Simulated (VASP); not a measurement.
## SrCl2: relaxation of cell and atoms with LDA

SrCl2, a slab with vacuum:

```xyz
3
Lattice="4.4503 0.0000 0.0000 -2.2252 3.8541 0.0000 0.0000 0.0000 30.6434" Properties=species:S:1:pos:R:3 pbc="T T T"
Sr    0.0000    0.0000    9.0000
Cl    0.0000    2.5694   10.3986
Cl    2.2252    1.2847    7.6014
```

* Program: VASP 6.6.1
* Task: relaxation of cell and atoms
* Functional: LDA
* Potentials or basis: VASP PAW LDA potentials, release 64 (Sr_sv, Cl)
* Cutoff: 600 eV
* k mesh: 6 × 6 × 1
* Occupations: fermi-dirac, width 0.02 eV
* Spin: no spin polarisation
* Dipole correction: yes
* Further INCAR settings: ALGO = Normal; EDIFF = 1e-06; IBRION = 2; EDIFFG = -0.005; NSW = 80; ISIF = 3

```yaml
Relaxed_cell: a = 4.317 Å, b = 4.317 Å, c = 30.331 Å, α = 90.00°, β = 90.00°, γ = 120.00°
Space_group_after_relaxing_to_0.05_Å: P-3m1 (No. 164)
Energy_gained_by_relaxing: 21.2 meV/atom
Ionic_steps: 10
Band_gap_on_the_k_mesh: 5.75 eV, indirect (least direct gap 5.88 eV)
```

The path:
```csv
step,energy change (eV),largest force (eV/Å),pressure (GPa),volume (Å³)
1,0.0000,0.3492,-0.45,525.60
2,-0.0632,0.0317,0.02,488.81
3,-0.0633,0.0195,0.00,489.81
4,-0.0633,0.0110,-0.01,490.51
5,-0.0633,0.0079,-0.01,490.47
6,-0.0635,0.0001,-0.01,490.35
7,-0.0635,0.0166,-0.01,490.10
8,-0.0636,0.0070,-0.01,490.24
9,-0.0635,0.0114,0.01,488.73
10,-0.0636,0.0006,0.00,489.60
```

Final structure:
```
Sr Cl
1.0
     4.31727    0.00000    0.00000
    -2.15864    3.73887    0.00000
     0.00000    0.00000   30.33137
Sr Cl
1 2
Direct
  0.00000 0.00000 0.29370
  0.33333 0.66667 0.33900
  0.66667 0.33333 0.24841
```

Levels at points of the mesh, in eV from the valence-band top:
```csv
k point,band 9,band 10,band 11,band 12,band 13,band 14,band 15,band 16
"(0.00, 0.00, 0.00)",-1.10,-0.13,-0.13,-0.13,5.75,6.79,6.79,7.18
"(0.50, 0.00, 0.00)",-0.78,-0.51,-0.41,-0.25,5.96,7.54,8.30,8.51
```

Run time: 7 min on 1 thread of Intel(R) Xeon(R) 6975P-C (Granite Rapids), with other jobs on the host, peak memory 0.56 GiB.

Checking the settings:

A setting needs another look in the VASP run above. ISIF = 3 relaxes the whole cell, including the vector across the vacuum. That length has no physical value to relax to, so the relaxed volume means nothing, and if the vacuum shrinks the periodic images begin to interact. Only the in-plane vectors should relax.

So the calculation was run again with this line in the INCAR, all else as before:

```
LATTICE_CONSTRAINTS = .TRUE. .TRUE. .FALSE.
```

|  | first run | second run |
| --- | --- | --- |
| length of the vector across the vacuum (Å) | 30.331 | 30.643 |
| relaxed length of the first cell vector (Å) | 4.317 | 4.312 |
| relaxed length of the second cell vector (Å) | 4.317 | 4.312 |
| gap on the k mesh (eV) | 5.75 | 5.76 |

The first run's third vector and volume are artefacts of the relaxation. The in-plane vectors differ by up to 0.005 Å between the runs.

Both runs used VASP 6.6.1, the later one in a build with local bug fixes that don't change this comparison. The second took 6.3 min on one core of an Intel Xeon Platinum 8259CL, on a shared host.

The run was started with:

```sh
cat potpaw_LDA.64/Sr_sv/POTCAR potpaw_LDA.64/Cl/POTCAR > POTCAR
mpirun -np 1 vasp_std > vasp.out
```
